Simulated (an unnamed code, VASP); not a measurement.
# ZnO: VASP beside the unnamed code, part 2 of 3

Aim: how closely do two programs agree when they are given the same cell, functional and k mesh? The cell is taken from a series of runs on this material, whose earlier steps may have relaxed, scaled, displaced or heated it; both programs get it as it stands.

VASP 6.6.1 and the unnamed code.

So far: Starting point; the unnamed code: zone-centre phonons, PBEsol.

## (3) VASP: zone-centre phonons, PBEsol

Level of this step: PBEsol; plane waves and PAW (Zn, O) (VASP).

The same cell, functional and mesh now go to VASP, with its own data sets.

Lines of VASP's logs that name or quote its potential files are left out.

INCAR reads:

```
SYSTEM = ZnO
PREC = Accurate
ENCUT = 600
EDIFF = 1E-08
NELM = 120
ISMEAR = 0
SIGMA = 0.01
LREAL = .FALSE.
ALGO = Normal
GGA = PS
NBANDS = 44
LORBIT = 11
LWAVE = .FALSE.
LCHARG = .FALSE.
ISIF = 2
IBRION = 8
LEPSILON = .TRUE.
LASPH = .TRUE.
GGA_COMPAT = .FALSE.
EFERMI = MIDGAP
KPAR = 2
```

POSCAR reads:

```
ZnO
1.0
    5.5171567181      0.0000000000      0.0000000000
    0.0000000000      5.5171567181      0.0000000000
    0.0000000000      0.0000000000      3.2406092381
Zn O
4 4
Direct
    0.1819376751      0.1819376751      0.5000000000
    0.8180623249      0.8180623249      0.5000000000
    0.6819376751      0.3180623249      0.0000000000
    0.3180623249      0.6819376751      0.0000000000
    0.8181540310      0.1818459690      0.5000000000
    0.1818459690      0.8181540310      0.5000000000
    0.6818459690      0.6818459690      0.0000000000
    0.3181540310      0.3181540310      0.0000000000
```

KPOINTS reads:

```
Automatic mesh
0
Gamma
4 4 8
0 0 0
```

Potentials, in the order of the species: Zn and O (PBE family, release 64).

Command:

```
$ mpirun -np 2 vasp_std
```

Output:

```text
[banner, memory and clock lines left out]
running    2 mpi-ranks, on    1 nodes
 distrk:  each k-point on    1 cores,    2 groups
 distr:  one band on    1 cores,    1 groups

 POSCAR found type information on POSCAR ZnO
 POSCAR found :  2 types and       8 ions
|                                                                             |
|               ----> ADVICE to this user running VASP <----                  |
|                                                                             |
|     You enforced a specific xc type in the INCAR file but a different       |
|     [... a line on the potential file left out ...]
|     I HOPE YOU KNOW WHAT YOU ARE DOING!                                     |
|                                                                             |

 LDA part: xc-table for (Slater+PW92), standard interpolation
 POSCAR, INCAR and KPOINTS ok, starting setup
 FFT: planning ... GRIDC
 FFT: planning ... GRID_SOFT
 FFT: planning ... GRID
 WAVECAR not read
 entering main loop
       N       E                     dE             d eps       ncg     rms          rms(c)
DAV:   1     0.799393293176E+03    0.79939E+03   -0.38447E+04  2648   0.259E+03
DAV:   2     0.876473575096E+02   -0.71175E+03   -0.68227E+03  2672   0.584E+02
DAV:   3    -0.367490071561E+02   -0.12440E+03   -0.12183E+03  2812   0.217E+02
DAV:   4    -0.442550640329E+02   -0.75061E+01   -0.74459E+01  3120   0.552E+01
DAV:   5    -0.443404151934E+02   -0.85351E-01   -0.85225E-01  2972   0.625E+00    0.203E+01
DAV:   6    -0.383053353304E+02    0.60351E+01   -0.19693E+01  4320   0.721E+01    0.130E+01
DAV:   7    -0.386769687233E+02   -0.37163E+00   -0.55861E+00  2800   0.189E+01    0.777E+00
DAV:   8    -0.387221667235E+02   -0.45198E-01   -0.18357E+00  3692   0.983E+00    0.277E+00
DAV:   9    -0.385708191070E+02    0.15135E+00   -0.40839E-01  4168   0.862E+00    0.636E-01
DAV:  10    -0.385777835677E+02   -0.69645E-02   -0.15266E-01  2708   0.215E+00    0.227E-01
DAV:  11    -0.385775859722E+02    0.19760E-03   -0.54485E-03  3104   0.521E-01    0.789E-02
DAV:  12    -0.385776341148E+02   -0.48143E-04   -0.35982E-04  3128   0.135E-01    0.445E-02
DAV:  13    -0.385776404723E+02   -0.63575E-05   -0.32297E-05  2912   0.393E-02    0.347E-02
DAV:  14    -0.385776222650E+02    0.18207E-04   -0.39979E-05  3248   0.426E-02    0.103E-02
DAV:  15    -0.385776211209E+02    0.11441E-05   -0.81364E-06  3300   0.184E-02    0.292E-03
DAV:  16    -0.385776211887E+02   -0.67765E-07   -0.24592E-07  2828   0.344E-03    0.336E-03
DAV:  17    -0.385776208266E+02    0.36210E-06   -0.80673E-07  3724   0.911E-03    0.912E-04
DAV:  18    -0.385776208350E+02   -0.84656E-08   -0.13133E-07  3100   0.502E-03    0.309E-04
DAV:  19    -0.385776208405E+02   -0.54897E-08   -0.72749E-09  1524   0.575E-04
   1 F= -.38577621E+02 E0= -.38577621E+02  d E =0.000000E+00
 Linear response reoptimize wavefunctions to high precision
DAV:   1    -0.385776208396E+02    0.90949E-09   -0.12836E-09  1448   0.250E-04
DAV:   2    -0.385776208397E+02   -0.10186E-09   -0.23939E-10  1408   0.118E-04
DAV:   3    -0.385776208397E+02   -0.72760E-11   -0.37946E-11  1408   0.371E-05
 Linear response G [H, r] |phi>, progress :
  Direction:   1
       N       E                     dE             d eps       ncg     rms
RMM:   1    -0.186221417013E+03   -0.18622E+03    0.60112E+02  5570   0.118E+02
RMM:   2    -0.194639499057E+03   -0.84181E+01   -0.28652E+01  3751   0.407E+01
RMM:   3    -0.195567434275E+03   -0.92794E+00   -0.22376E+00  4484   0.816E+00
RMM:   4    -0.195586942231E+03   -0.19508E-01   -0.54282E-02  4357   0.124E+00
RMM:   5    -0.195587986824E+03   -0.10446E-02   -0.46802E-03  4611   0.280E-01
RMM:   6    -0.195588099372E+03   -0.11255E-03   -0.30288E-04  4618   0.593E-02
RMM:   7    -0.195588107468E+03   -0.80958E-05   -0.76355E-05  4711   0.181E-02
RMM:   8    -0.195588106868E+03    0.59959E-06   -0.63273E-05  4580   0.770E-03
RMM:   9    -0.195588104836E+03    0.20318E-05    0.52927E-05  3780   0.520E-03
RMM:  10    -0.195588103920E+03    0.91610E-06    0.93075E-05  3077   0.450E-03
RMM:  11    -0.195588108289E+03   -0.43684E-05    0.18073E-04  2908   0.433E-03
RMM:  12    -0.195588107462E+03    0.82652E-06    0.96244E-05  2635   0.434E-03
RMM:  13    -0.195588107405E+03    0.56579E-07    0.27611E-04  2553   0.428E-03
 Linear response G [H, r] |phi>, progress :
  Direction:   2
       N       E                     dE             d eps       ncg     rms
RMM:   1    -0.181121130908E+03   -0.18112E+03    0.68425E+02  5672   0.119E+02
RMM:   2    -0.190295237641E+03   -0.91741E+01   -0.30088E+01  3818   0.419E+01
RMM:   3    -0.191263358243E+03   -0.96812E+00   -0.23902E+00  4496   0.843E+00
RMM:   4    -0.191285669815E+03   -0.22312E-01   -0.61628E-02  4305   0.129E+00
RMM:   5    -0.191286634001E+03   -0.96419E-03   -0.54863E-03  4580   0.309E-01
[...]
RMM:   4    -0.134522654419E+01   -0.32165E-01   -0.18479E-02  6440   0.728E-01    0.997E-02
RMM:   5    -0.134959758311E+01   -0.43710E-02   -0.91259E-04  6339   0.162E-01    0.551E-02
RMM:   6    -0.135307976101E+01   -0.34822E-02   -0.13599E-04  6542   0.673E-02    0.149E-02
RMM:   7    -0.135371969262E+01   -0.63993E-03   -0.88741E-06  6638   0.156E-02    0.585E-03
RMM:   8    -0.135397534368E+01   -0.25565E-03   -0.27689E-06  6513   0.831E-03    0.112E-03
[...]
RMM:  10    -0.183997380869E+01   -0.29236E-06   -0.27043E-07  3734   0.186E-04    0.153E-05
RMM:  11    -0.183997358758E+01    0.22111E-06   -0.28778E-07  1956   0.981E-05    0.794E-06
 change of polarisation eV/A/(eV/A) component  3 :    -0.180    -0.089     3.553
 dielectric tensor                  component  3 :    -0.330    -0.163     7.518
 Linear response DOF=           4
 Linear response progress:
  Degree of freedom:   1/  4
       N       E                     dE             d eps       ncg     rms          rms(c)
RMM:   1    -0.217945282807E+00   -0.21795E+00    0.31454E-02  8374   0.197E+00
RMM:   2    -0.215006223725E+00    0.29391E-02   -0.48122E-03  6434   0.509E-01    0.191E-01
RMM:   3    -0.214672263840E+00    0.33396E-03   -0.42495E-04  7127   0.102E-01    0.116E-01
RMM:   4    -0.214224427446E+00    0.44784E-03   -0.19409E-04  7511   0.601E-02    0.346E-02
RMM:   5    -0.214086275265E+00    0.13815E-03   -0.17396E-05  6821   0.184E-02    0.501E-03
RMM:   6    -0.214079859945E+00    0.64153E-05   -0.54309E-06  7591   0.554E-03    0.272E-03
RMM:   7    -0.214076457047E+00    0.34029E-05    0.23655E-06  7530   0.299E-03    0.721E-04
RMM:   8    -0.214076264825E+00    0.19222E-06   -0.61070E-07  7218   0.685E-04    0.359E-04
RMM:   9    -0.214076234179E+00    0.30646E-07   -0.75604E-07  7363   0.509E-04    0.817E-05
RMM:  10    -0.214076340926E+00   -0.10675E-06   -0.12026E-07  7403   0.137E-04    0.390E-05
RMM:  11    -0.214076509937E+00   -0.16901E-06   -0.25504E-08  7521   0.644E-05    0.834E-06
RMM:  12    -0.214076519942E+00   -0.10005E-07    0.91154E-09  7579   0.293E-05    0.302E-06
RMM:  13    -0.214076524385E+00   -0.44429E-08    0.66096E-09  7503   0.229E-05    0.116E-06
 first order change of Fermi-energy   0.18667E-01
 force on displaced ion       1 direction 1 : -10.168  -3.648   0.000
 Born effective charge ion    1 direction 1 :   2.070   0.241   0.000
 Linear response progress:
  Degree of freedom:   2/  4
       N       E                     dE             d eps       ncg     rms          rms(c)
RMM:   1    -0.211530041495E+00   -0.21153E+00    0.24605E-02  7047   0.196E+00
RMM:   2    -0.209780051463E+00    0.17500E-02   -0.46583E-03  5572   0.481E-01    0.219E-01
RMM:   3    -0.209552546383E+00    0.22751E-03   -0.25705E-04  6397   0.805E-02    0.131E-01
RMM:   4    -0.209133964817E+00    0.41858E-03   -0.36273E-05  6481   0.318E-02    0.455E-03
RMM:   5    -0.209112702981E+00    0.21262E-04   -0.11738E-06  6635   0.426E-03    0.146E-03
RMM:   6    -0.209103671760E+00    0.90312E-05   -0.10373E-07  6529   0.163E-03    0.387E-04
RMM:   7    -0.209101760734E+00    0.19110E-05   -0.10640E-08  6641   0.413E-04    0.146E-04
RMM:   8    -0.209100729339E+00    0.10314E-05   -0.67060E-09  6571   0.213E-04    0.366E-05
RMM:   9    -0.209100808961E+00   -0.79622E-07   -0.60032E-09  6702   0.549E-05    0.200E-05
RMM:  10    -0.209100867486E+00   -0.58525E-07   -0.37218E-09  6725   0.418E-05    0.315E-06
RMM:  11    -0.209100865604E+00    0.18819E-08    0.17100E-09  6324   0.255E-05    0.164E-06
 first order change of Fermi-energy  -0.93523E-04
 force on displaced ion       1 direction 3 :   0.002   0.002  -9.852
 Born effective charge ion    1 direction 3 :  -0.000  -0.000   2.235
 Linear response progress:
  Degree of freedom:   3/  4
       N       E                     dE             d eps       ncg     rms          rms(c)
RMM:   1    -0.378634003437E+00   -0.37863E+00    0.55944E-01  9725   0.311E+00
RMM:   2    -0.369518537958E+00    0.91155E-02   -0.12331E-02  6154   0.843E-01    0.282E-01
RMM:   3    -0.370600221294E+00   -0.10817E-02   -0.15476E-03  7082   0.212E-01    0.146E-01
RMM:   4    -0.371698145101E+00   -0.10979E-02   -0.39757E-04  6481   0.946E-02    0.325E-02
RMM:   5    -0.371847901552E+00   -0.14976E-03   -0.40546E-05  7368   0.278E-02    0.105E-02
RMM:   6    -0.371752020884E+00    0.95881E-04   -0.53890E-06  7030   0.119E-02    0.236E-03
RMM:   7    -0.371746141802E+00    0.58791E-05   -0.82515E-07  6816   0.402E-03    0.739E-04
RMM:   8    -0.371749358019E+00   -0.32162E-05   -0.11074E-08  7316   0.939E-04    0.451E-04
RMM:   9    -0.371749440908E+00   -0.82890E-07   -0.71425E-08  7570   0.486E-04    0.123E-04
RMM:  10    -0.371747650044E+00    0.17909E-05   -0.10873E-08  7084   0.198E-04    0.354E-05
RMM:  11    -0.371747874125E+00   -0.22408E-06   -0.19868E-08  7057   0.104E-04    0.220E-05
RMM:  12    -0.371747932246E+00   -0.58121E-07    0.10887E-09  6965   0.600E-05    0.463E-06
RMM:  13    -0.371747990314E+00   -0.58069E-07   -0.53666E-09  7769   0.440E-05    0.321E-06
RMM:  14    -0.371747973385E+00    0.16929E-07    0.28450E-09  6748   0.375E-05    0.600E-07
RMM:  15    -0.371747969726E+00    0.36590E-08    0.22197E-08  5591   0.358E-05    0.417E-07
 first order change of Fermi-energy   0.35526E-01
 force on displaced ion       5 direction 1 : -10.831   2.992   0.000
 Born effective charge ion    5 direction 1 :  -2.085   0.299   0.000
 Linear response progress:
  Degree of freedom:   4/  4
       N       E                     dE             d eps       ncg     rms          rms(c)
RMM:   1    -0.364846585518E+00   -0.36485E+00    0.60113E-01  8408   0.315E+00
RMM:   2    -0.356918640012E+00    0.79279E-02   -0.12613E-02  5497   0.837E-01    0.225E-01
RMM:   3    -0.358153608695E+00   -0.12350E-02   -0.13173E-03  6370   0.190E-01    0.125E-01
RMM:   4    -0.359450086804E+00   -0.12965E-02   -0.32575E-04  5569   0.852E-02    0.179E-02
RMM:   5    -0.359486133437E+00   -0.36047E-04   -0.21910E-05  6609   0.227E-02    0.439E-03
RMM:   6    -0.359396339536E+00    0.89794E-04   -0.15665E-06  5686   0.622E-03    0.113E-03
RMM:   7    -0.359394350591E+00    0.19889E-05   -0.32095E-07  6660   0.182E-03    0.441E-04
RMM:   8    -0.359392820832E+00    0.15298E-05   -0.29025E-08  6646   0.460E-04    0.100E-04
RMM:   9    -0.359391671016E+00    0.11498E-05    0.27498E-08  6665   0.127E-04    0.467E-05
RMM:  10    -0.359391722321E+00   -0.51306E-07    0.68677E-09  6517   0.625E-05    0.152E-05
RMM:  11    -0.359392022974E+00   -0.30065E-06    0.12457E-08  6405   0.474E-05    0.437E-06
RMM:  12    -0.359391972095E+00    0.50879E-07    0.20309E-08  6361   0.278E-05    0.940E-07
RMM:  13    -0.359391964123E+00    0.79715E-08    0.25424E-08  5529   0.224E-05    0.409E-07
 first order change of Fermi-energy   0.34646E-03
 force on displaced ion       5 direction 3 :   0.003  -0.003 -11.546
 Born effective charge ion    5 direction 3 :   0.000  -0.000  -2.258
 Born effective charges drift removed
 Linear response finished
```

Hardware: 2 MPI ranks of Intel Xeon Platinum 8375C at 2.90GHz (Ice Lake), shared host.

## A fault in the set-up: too coarse a k mesh for the dielectric tensor

The dielectric tensor of VASP's phonon run in step 3 comes from a 4×4×8 mesh. It converges far more slowly with the k mesh than the energy does, because the transitions with the least energy weigh most and often lie in a small part of the zone. VASP doesn't warn of that, so only denser meshes can show it.

The rerun has a denser mesh (without the modes, to save time). Changes to INCAR:

```diff
-IBRION = 8
-KPAR = 2
+KPAR = 1
```

KPOINTS:

```
Automatic mesh
0
Gamma
16 16 32
0 0 0
```

VASP rounds the bands to 64 for these ranks. The runs of the test:

| run | k mesh | ε∞ zz |
| --- | --- | --- |
| first run | 4×4×8 | 7.518 |
| the same again | 4×4×8 | 7.519 |
| test | 6×6×12 | 5.748 |
| test | 8×8×16 | 5.410 |
| test | 12×12×24 | 5.295 |
| rerun | 16×16×32 | 5.284 |

The last step of the series changes these results by at most 0.012 in ε∞, which is about how well the rerun is converged in this setting. The first run was on 2 MPI ranks of Intel Xeon Platinum 8375C at 2.90GHz (Ice Lake), shared host. The new runs used another build of VASP 6.6.1, on 32 MPI ranks of AMD EPYC (Zen 3) in a virtual machine, shared host.

ε∞ zz goes from 7.518 to 5.284 (-29.7 %). The new values replace the first ones. The other numbers above are still those of the first settings.

(Continued in part 3 of 3.)

[Lines on the potential files, build, host, timing and source positions are cut from VASP's logs without a mark.]

[Logs are printed without paths, hosts, clocks, repeated set-up lines and the standing remarks that a program may print on its own settings, such as how far it seeks lower states.]

[Hosts, paths, dates, database ids (printed as entryN), source tags and the programs' standing remarks are cut or masked in the printed files.]

[VASP runs that did not converge can be left out without a line of their own.]
